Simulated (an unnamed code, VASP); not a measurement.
# MgBeS3 in VASP and in the unnamed code

```xyz
5
Lattice="3.7459 0.0000 0.0000 -1.8730 3.2441 0.0000 0.0000 0.0000 7.4588" Properties=species:S:1:pos:R:3 pbc="T T T"
Mg    1.8730    1.0814    1.5586
Be    0.0000    2.1627    4.8109
S     0.0000    2.1627    2.8282
S     0.0000    0.0000    0.1500
S     0.0000    0.0000    5.4953
```

Alike in both runs: functional PBE; k mesh 12 × 12 × 4; occupations gaussian, width 0.02 eV; no spin polarisation.

The unnamed code relaxed the structure, and its values are those at the end. VASP's run is a single point on that final structure, the one shown.

|  | VASP | unnamed code |
| --- | --- | --- |
| version | VASP 6.6.1 | unnamed code |
| potentials or method | VASP PAW PBE potentials, release 64 (Mg_sv, Be, S), cutoff 600 eV | scalar-relativistic, plane waves, PAW |
| valence electrons in the cell | 30 | 30 |

```tsv
	VASP	unnamed code	unnamed code less VASP
gap on the k mesh at the Fermi level (eV)	1.47	1.44	-0.025
least direct gap on the mesh (eV)	1.47	1.44	-0.025
rms of the force components (eV/Å)	0.036	0.002	-0.0340
```

Noted on VASP's run: the cutoff is short for stress, so the pressure is rough.

A closer look at the VASP input:

There is a fault in the input of the VASP run above. ENCUT = 600 eV leaves little margin over the default cutoff (ENMAX) of the Mg_sv potential. An incomplete basis shows most in the stress, where it acts as a false pressure (Pulay stress), and so also in a relaxed cell. The usual choice for stresses is about 1.3 times the largest ENMAX.

The run was repeated with this line in the INCAR, and nothing else changed:

```
ENCUT = 650
```

|  | first run | second run |
| --- | --- | --- |
| pressure (GPa) | -0.11 | -0.17 |
| gap on the k mesh (eV) | 1.47 | 1.47 |
| largest force on an atom (eV/Å) | 0.101 | 0.100 |

Here the changes are small in absolute terms, which could only be known by checking.

Both runs used VASP 6.6.1, the later one in a build with local bug fixes that don't change this comparison.

The programs were launched with these commands:

- VASP: `mpirun -np 1 vasp_std > vasp.out`
- unnamed code: `dft run input.yaml --threads 1 --pin off --max-ram 2560MiB --backend cpu --events-out ev --progress --plain --runs-dir out`
